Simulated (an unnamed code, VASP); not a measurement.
# Cross-check of Zn3SbN3 between VASP and the unnamed code, part 2 of 2

Aim: how closely do two programs agree when they are given the same cell, functional and k mesh? The cell is taken from a series of runs on this material, whose earlier steps may have relaxed, scaled, displaced or heated it; both programs get it as it stands.

VASP 6.6.1 and the unnamed code.

So far: Starting point; VASP: G0W0 gap, PBE.

## Step 3: unnamed code: G0W0 gap, PBE

Level of this step: the unnamed code beside VASP: G0W0 on Kohn-Sham DFT, plane waves, PBE (unnamed code).

The unnamed code runs on its PAW soft_1 files.

The same cell, functional and mesh now go to the unnamed code, which takes its cutoff from its data sets.

File input.yaml:

```yaml
crystal:
  lattice:
    - [3.3938895471, -3.283248115, 0.0]
    - [3.3938895471, 3.283248115, 0.0]
    - [-3.2155964401, 0.0, 4.5561292986]
  atoms:
    - { symbol: Zn, position: [0.6401409604, 0.6401409604, 0.116410275] }
    - { symbol: Zn, position: [0.7594504422, 0.3130973596, 0.5216009281] }
    - { symbol: Zn, position: [0.3130973596, 0.7594504422, 0.5216009281] }
    - { symbol: Sb, position: [0.0615066423, 0.0615066423, 0.000724982] }
    - { symbol: "N", position: [0.4113919126, 0.9420612287, 0.3001819622] }
    - { symbol: "N", position: [0.9420612287, 0.4113919126, 0.3001819622] }
    - { symbol: "N", position: [0.6982114642, 0.6982114642, 0.8114069724] }
kpoints:
  mp_grid: { grid: [4, 4, 4] }
hamiltonian:
  xc: pbe
  pseudopotentials: { kind: paw, paw: { folder: soft_1 } }
scf:
  occupations: { method: fixed }
gw:
  n_empty_bands: 381
  ecut_chi: 140
  qp_bands: [v2, c2]
  qp_kpoints: band_edges
  screening: { model: contour_deformation }
```

Run with:

```
$ dft run input.yaml --threads 2 --pin off --max-ram 92160MiB --backend cuda --events-out ev --progress --plain --runs-dir out --devices 1 --max-vram 13GiB
```

Numbers of over 12 decimals in the logs are rounded to 6 here.

Output:

```text
GPUs: using 1 of 1 available (devices: 1).
Engine: dft, x86_64-unknown-linux-gnu
Pseudopotentials: kind: paw
Pseudopotential: Zn, paw, valence charge 12, recommended cutoff 420 eV (normal), soft_1/Zn.paw
Pseudopotential: Sb, paw, valence charge 15, recommended cutoff 420 eV (normal), soft_1/Sb.paw
Pseudopotential: N, paw, valence charge 5, recommended cutoff 420 eV (normal), soft_1/N.paw
Functional definition: PBE
  parameter kappa = 0.804
  parameter beta = 0.066725
  exchange = pbe_x(kappa = kappa, mu = beta*pi^2/3)
  correlation = pbe_c(beta = beta)
device memory: the entry about to start is reckoned to put 1.4 GiB on a device that reports 36.8 GiB free (of which the cap on the GPU budget leaves the run 13.0 GiB)
GPU FFT provider: cuFFT
GPU libraries: cuBLAS 13.8.2, cuFFT 12.4.0, cuSOLVER 12.3.4
Crystal: 7 atoms, lattice volume = 101.538 Å³
Basis set: ecut = 420 eV, 1987 PW (Γ)
Bands: 40, of which v1, the nominal top of the filled ones, is band 33 counted from 1 (32 counted from 0)
Symmetry: 2 space group operations
Space group: Cm (ITA 8), of the structure as read, at distance tolerance 4.7e-5 Å
k-points: 24 of 64 (time reversal used)
Non-local potential: Zn, projectors of the file, l = 0: 2, l = 1: 2, l = 2: 3, l = 3: 1
Non-local potential: Sb, projectors of the file, l = 0: 2, l = 1: 2, l = 2: 2, l = 3: 1
Non-local potential: N, projectors of the file, l = 0: 2, l = 1: 2, l = 2: 1
PAW form: soft (Blöchl's): semilocal exchange-correlation on the pseudo side does not see the compensation charge
PAW one-centre angular grid: Zn, 590 points (default); XC on 64 Gauss nodes
PAW one-centre angular grid: Sb, 590 points (default); XC on 64 Gauss nodes
PAW one-centre angular grid: N, 110 points (default); XC on 64 Gauss nodes
Initial density: superposition of atomic densities (chi_scale 0.1, normalization cell, long waves kept (reshape's long-wave potential 0.03 eV rms))
Initial wavefunctions: pseudopotential atomic-orbital guess
GPU buffer pool allocated for 40960 grid points (all kernels)
GPU transforms: local potential and band sums: pruned to the plane-wave sphere, on 32×32×40
Functional: x = pbe(κ = 0.804, μ = 0.219515), c = pbe(β = 0.066725)
SCF iter   1: F=—  HF=-17594.609615 eV  |F-HF|=—  |Δ(HF+E_count)|=         —  Δρ=7.64e-2  dr2=7.36e0  ethr=3.10e-3  ⟨swp⟩=4.8  Hψ=3776  notcnv=0  defer=118
preconditioner: auto → Resta (q_TF=auto, 2.539 Å⁻¹)  ε∞=5.3  [insulator: Δε(μ)=2.173 eV  Ē_g=14.499 eV  n_scr=30 (ndim 8)  ℏωp=29.9 eV  f_vac=0.005  ε∞_Penn≈5.3]
SCF iter   2: F=—  HF=-17592.882814 eV  |F-HF|=—  |Δ(HF+E_count)|=    1.73e0  Δρ=2.91e-2  dr2=5.27e-1  ethr=3.10e-3  ⟨swp⟩=3.0  Hψ=1962  notcnv=0  defer=120
SCF iter   3: F=—  HF=-17592.787968 eV  |F-HF|=—  |Δ(HF+E_count)|=   9.48e-2  Δρ=1.55e-2  dr2=1.94e-1  ethr=7.99e-4  ⟨swp⟩=3.0  Hψ=1776  notcnv=0  defer=120
SCF iter   4: F=—  HF=-17592.781858 eV  |F-HF|=—  |Δ(HF+E_count)|=   6.11e-3  Δρ=9.03e-3  dr2=4.46e-2  ethr=2.94e-4  ⟨swp⟩=2.2  Hψ=1515  notcnv=0  defer=120
SCF iter   5: F=—  HF=-17592.770586 eV  |F-HF|=—  |Δ(HF+E_count)|=   1.13e-2  Δρ=2.02e-3  dr2=3.25e-3  ethr=6.75e-5  ⟨swp⟩=2.0  Hψ=1776  notcnv=0  defer=120
SCF iter   6: F=—  HF=-17592.772091 eV  |F-HF|=—  |Δ(HF+E_count)|=   1.50e-3  Δρ=4.12e-4  dr2=1.86e-4  ethr=4.92e-6  ⟨swp⟩=2.0  Hψ=1581  notcnv=0  defer=120
SCF iter   7: F=—  HF=-17592.772267 eV  |F-HF|=—  |Δ(HF+E_count)|=   1.76e-4  Δρ=2.71e-4  dr2=7.38e-5  ethr=2.82e-7  ⟨swp⟩=2.0  Hψ=1693  notcnv=0  defer=119
SCF iter   8: F=—  HF=-17592.772284 eV  |F-HF|=—  |Δ(HF+E_count)|=   1.74e-5  Δρ=2.15e-4  dr2=4.47e-5  ethr=1.12e-7  ⟨swp⟩=2.0  Hψ=1560  notcnv=0  defer=74
SCF iter   9: F=—  HF=-17592.772277 eV  |F-HF|=—  |Δ(HF+E_count)|=   6.91e-6  Δρ=4.01e-5  dr2=1.40e-6  ethr=6.78e-8  ⟨swp⟩=2.0  Hψ=1473  notcnv=0  defer=74
SCF iter  10: F=—  HF=-17592.772278 eV  |F-HF|=—  |Δ(HF+E_count)|=   9.74e-7  Δρ=2.77e-5  dr2=6.00e-7  ethr=2.12e-9  ⟨swp⟩=2.0  Hψ=1679  notcnv=0  defer=78
SCF iter  11: F=—  HF=-17592.772278 eV  |F-HF|=—  |Δ(HF+E_count)|=   1.97e-7  Δρ=1.71e-5  dr2=2.51e-7  ethr=9.10e-10  ⟨swp⟩=2.0  Hψ=1489  notcnv=0  defer=79
SCF iter  12: F=-17592.772278 eV  HF=-17592.772278 eV  |F-HF|=9.73e-9  |Δ(HF+E_count)|=   2.57e-9  Δρ=4.43e-6  dr2=1.88e-8  ethr=1.52e-10  ⟨swp⟩=9.4  Hψ=4276  notcnv=0
SCF 1 converged in 12 iterations: F = -17592.772278 eV  dr2 = 1.88e-8
  greatest PAW one-centre occupation: 0.996 electrons in one spin orbital (limit 2), on the Sb atom at site 3 (counted from 0), in its partial waves of l = 2
device memory: the entry about to start is reckoned to put 1.4 GiB (of the 1.6 GiB reckoned in all, the device holds 0.2 GiB already) on a device that reports 36.5 GiB free (of which the cap on the GPU budget leaves the run 12.9 GiB)
NSCF: frozen V_eff on 24 k-points, pencils in batches of 32, up to order 160
[...]
k-point 1: bands = [... 29 lower, 6.4808, 7.3721, 7.6283, 8.3398, 9.9931, 11.8479, 12.2082, 13.0860, ... 3 higher]
  k-point 2: bands = [... 29 lower, 7.0293, 7.2148, 7.4060, 8.2658, 10.3503, 11.1397, 11.4941, 13.4393, ... 3 higher]
  k-point 23: bands = [... 29 lower, 7.2988, 7.4029, 7.9862, 8.4192, 11.7320, 12.5254, 13.1186, 13.2995, ... 3 higher]
--- G₀W₀: contour deformation, 7 samples at zero and on the imaginary axis and 2 off it, 64 q-points, 381 empty bands' worth ---
  eigenvalues of the whole cell's RPA ε∞ on this k-mesh (on a slab, of 1 + 4πα/V) = 7.2848, 8.3065, 8.3306; static W/v taken at q = 0 is 0.125662
  gw.qp_kpoints: band_edges: 19 of 24 stored k-points solved, in 1 pass; an edge of the gap read off the rows below is read off those points alone
    valence top: of the k-points left out ik 16 came nearest to being solved in a further pass, in band 33 (counted from 1, as in the quasiparticle table): it holds the edge there only if its correction is more favourable than any solved in that band by at least 0.495 eV; those differ by 0.110 eV
    conduction bottom: of the k-points left out ik 11 came nearest to being solved in a further pass, in band 34 (counted from 1, as in the quasiparticle table): it holds the edge there only if its correction is more favourable than any solved in that band by at least 0.824 eV; those differ by 0.250 eV
    ik  band        ε_KS         Σx   Σc(E_QP)       V_xc       Z   E_QP_lin       E_QP  E_QP is
     0    32      7.6465   -25.1541     3.7253   -20.8166  0.7282     7.0251     7.0345  root
     0    33      7.9681   -25.3142     3.5570   -21.1374  0.7346     7.3396     7.3484  root
     0    34     10.8869   -10.6948    -3.6193   -14.4917  0.7784    11.0650    11.0645  root
     0    35     11.8020   -13.2216    -3.4782   -16.9685  0.7593    12.0721    12.0707  root
     1    32      7.6283   -25.1843     3.7558   -20.8390  0.7267     7.0302     7.0388  root
     1    33      8.3398   -23.5565     2.9172   -20.1018  0.7405     7.7967     7.8023  root
     1    34      9.9931   -11.5943    -3.1950   -14.9383  0.7808    10.1424    10.1422  root
     1    35     11.8479   -10.4195    -4.0058   -14.6955  0.7617    12.1198    12.1181  root
     2    32      7.4060   -24.3182     3.7386   -20.0308  0.7224     6.8493     6.8572  root
     2    33      8.2658   -23.2024     2.6915   -19.9770  0.7428     7.7265     7.7320  root
     2    34     10.3503   -11.7022    -3.3029   -15.2433  0.7715    10.5892    10.5884  root
     2    35     11.1397   -10.2978    -3.7289   -14.1920  0.7769    11.3054    11.3049  root
     3    32      7.5555   -25.5307     3.8273   -21.0792  0.7260     6.9211     6.9314  root
     3    33      8.2871   -23.5017     3.0200   -19.9225  0.7401     7.7216     7.7279  root
     3    34     10.9077   -11.2025    -3.4806   -14.8921  0.7708    11.1173    11.1167  root
     3    35     11.7216   -10.5663    -3.8480   -14.6708  0.7644    11.9795    11.9782  root
     4    32      7.2503   -24.6828     3.7551   -20.3023  0.7243     6.6140     6.6251  root
     4    33      8.1447   -22.4886     2.8040   -19.1197  0.7420     7.5733     7.5799  root
     4    34     10.7299   -11.7077    -3.4580   -15.4070  0.7704    10.9721    10.9712  root
     4    35     11.2823   -10.9192    -3.6338   -14.7861  0.7685    11.5162    11.5153  root
     5    32      7.5250   -24.6682     3.7505   -20.3395  0.7254     6.9381     6.9468  root
     5    33      8.0837   -22.1770     2.5956   -19.0397  0.7428     7.5360     7.5420  root
     5    34     10.7555   -11.4382    -3.4580   -15.1539  0.7684    11.0142    11.0132  root
     5    35     11.3550   -11.2465    -3.5871   -15.0595  0.7656    11.5818    11.5809  root
[...]
22    32      8.0000   -23.7986     3.1748   -20.0445  0.7380     7.4135     7.4207  root
    22    33      8.0217   -26.0561     3.8076   -21.6877  0.7272     7.4538     7.4609  root
    22    34     11.3966   -10.5350    -4.0394   -14.9083  0.7711    11.7325    11.7305  root
    22    35     12.0332   -10.9394    -4.0590   -15.3636  0.7502    12.4019    12.3984  root
    23    32      7.9862   -26.5777     3.9604   -22.0301  0.7281     7.3912     7.3990  root
    23    33      8.4192   -25.8256     3.6737   -21.6424  0.7275     7.9043     7.9098  root
    23    34     11.7320    -9.2981    -4.0335   -13.5888  0.7654    11.9905    11.9892  root
    23    35     12.5254   -10.1060    -4.2237   -14.6342  0.7465    12.8327    12.8299  root
```

Wall time 61 s (1 × NVIDIA H100 80GB HBM3 (shared by up to 6 runs) with 2 threads of AMD EPYC 7R13 (Zen 3), shared host); peak memory 2.1 GiB.

The column dr2 measures how far the density is from self-consistency, as an energy; F and HF (Harris–Foulkes) agree once it is small.

## Step 4: Comparison

Known differences besides the potentials themselves: fixed occupations in the unnamed code, narrow Gaussian smearing in VASP; the data sets hold 66 valence electrons in the unnamed code (on its PAW soft_1 files) and 90 in VASP; the cutoff is 420 eV in the unnamed code and 450 eV in VASP; VASP leaves aspherical gradient terms in its spheres out (LASPH is not set), the unnamed code keeps them; the unnamed code integrates over frequency by contour deformation, VASP on a grid of NOMEGA points; the unnamed code's G0W0 levels solve the quasiparticle equation, VASP's are linearised. Total energies have different zeros and are not compared.

The two programs side by side:

```tsv
quantity	unnamed code	VASP	difference
G0W0 gap on the mesh (eV)	2.13	2.45	-0.31
Kohn-Sham gap under it (eV)	1.44	1.44	0.00
```

VASP's log warns that its frequency grid doesn't suit quasiparticle energies on this mesh.

## Step 5: Summary of results

```yaml
difference_in_g0w0_gap_on_the_mesh_g0w0_gap_pbe: -0.31 eV
```

In words: The difference in G0W0 gap on the mesh is -0.31 eV (G0W0 gap, PBE). The data sets hold unlike numbers of valence electrons (66 in the unnamed code and 90 in VASP), so part of the differences comes from the potentials. Part of the difference in the G0W0 gap can come from VASP's linearised levels. How closely two codes agree says nothing of how well the functional describes the real material.

## Going back to the frequency grid

The run discussed here is from an earlier part, so its input isn't shown above.

The log of VASP's G0W0 run holds a warning that should have been acted on:

```text
 -----------------------------------------------------------------------------
|                                                                             |
|           W    W    AA    RRRRR   N    N  II  N    N   GGGG   !!!           |
|           W    W   A  A   R    R  NN   N  II  NN   N  G    G  !!!           |
|           W    W  A    A  R    R  N N  N  II  N N  N  G       !!!           |
|           W WW W  AAAAAA  RRRRR   N  N N  II  N  N N  G  GGG   !            |
|           WW  WW  A    A  R   R   N   NN  II  N   NN  G    G                |
|           W    W  A    A  R    R  N    N  II  N    N   GGGG   !!!           |
|                                                                             |
|     Automatic setting of frequency mesh for GW failed. Frequency mesh       |
|     properly not suitable for determining QP energies. Consider             |
|     increasing number of kpoints.                                           |
|                                                                             |
 -----------------------------------------------------------------------------
```

NOMEGA = 64 has to cover frequencies up to 282 eV, and near 10 eV its points are 1.27 eV apart. Its first step, 1.34 eV, is too large beside a starting gap of 1.44 eV. The warning suggests more k points, but the grid itself can be refined on the same mesh. Unless CSHIFT is set, fewer frequencies also mean a wider broadening of the response, and a wide broadening shifts the quasiparticle levels.

The cure is more frequencies, with the end of the grid's dense part (OMEGAMAX) set by hand. CSHIFT is fixed as well, or the broadening would change with every grid. After a fresh ground state and empty bands, the GW step runs with these changes:

```diff
-NOMEGA = 64
+NOMEGA = 384
+MAXMEM = 1400
+OMEGAMAX = 30
+CSHIFT = 0.2
```

MAXMEM only caps each rank's memory. Started by `mpirun -np 27 vasp_std`, it gives these band edges in OUTCAR:

```text
 k-point   6 :      -0.2500    0.2500    0.0000
  band No.  KS-energies  QP-energies   sigma(KS)   V_xc(KS)     V^pw_x(r,r')   Z            occupation Imag(sigma)
    ...
     45       4.1823       3.7125     -19.1973     -18.5603     -22.2118       0.7375       2.0000       0.0384
    ...
 k-point   8 :       0.0000    0.0000    0.2500
  band No.  KS-energies  QP-energies   sigma(KS)   V_xc(KS)     V^pw_x(r,r')   Z            occupation Imag(sigma)
    ...
     46       5.6253       5.8035     -12.8500     -13.0791      -9.7099       0.7778       0.0000      -0.0359
```

One finer run alone wouldn't show convergence, so it is part of a series:

| run | NOMEGA | OMEGAMAX (eV) | CSHIFT (eV) | spacing near 10 eV (eV) | grid warning | gap (eV) |
| --- | --- | --- | --- | --- | --- | --- |
| first run | 64 | default | default | 1.27 | yes | 2.448 |
| the same again | 64 | default | default | 1.27 | yes | 2.448 |
| test | 192 | 30 | 0.4 | 0.30 | no | 2.109 |
| test | 192 | 30 | 0.2 | 0.30 | no | 2.091 |
| rerun | 384 | 30 | 0.2 | 0.15 | no | 2.091 |

Doubling the grid from 192 to 384 points moves the gap by under 1 meV, and the warning is gone. Halving the broadening from 0.4 to 0.2 eV moves it by 18 meV. That leaves about 0.02 eV of doubt from the frequency integration. The first run was on 16 MPI ranks of AMD EPYC 7R43 (Zen 3), shared host. The new runs used another build of VASP 6.6.1, on 27 MPI ranks of AMD EPYC (Zen 3) in a virtual machine, shared host.

The quasiparticle gap on this mesh is 2.09 eV, not 2.45 eV: the first grid put it 0.36 eV (17 %) too high. The GW correction to the starting gap is +0.65 eV in place of +1.01 eV. Anything else that rests on VASP's first quasiparticle levels still carries the first grid's error. Convergence in the bands, the response cutoff and the k mesh is a separate matter, which this test doesn't settle.

Beside the unnamed code, whose run is unchanged:

| quantity (eV) | unnamed code | VASP, first | VASP, rerun | difference, first | difference, rerun |
| --- | --- | --- | --- | --- | --- |
| G0W0 gap | 2.13 | 2.45 | 2.09 | -0.31 | +0.04 |

The two programs' G0W0 gaps were 0.31 eV apart, and now are 0.04 eV apart. Most of the first difference came from VASP's frequency grid.

[Lines on the potential files, build, host, timing and source positions are cut from VASP's logs without a mark.]

[Logs are printed without paths, hosts, clocks, repeated set-up lines and the standing remarks that a program may print on its own settings, such as how far it seeks lower states.]

[Hosts, paths, dates, database ids (printed as entryN), source tags and the programs' standing remarks are cut or masked in the printed files.]
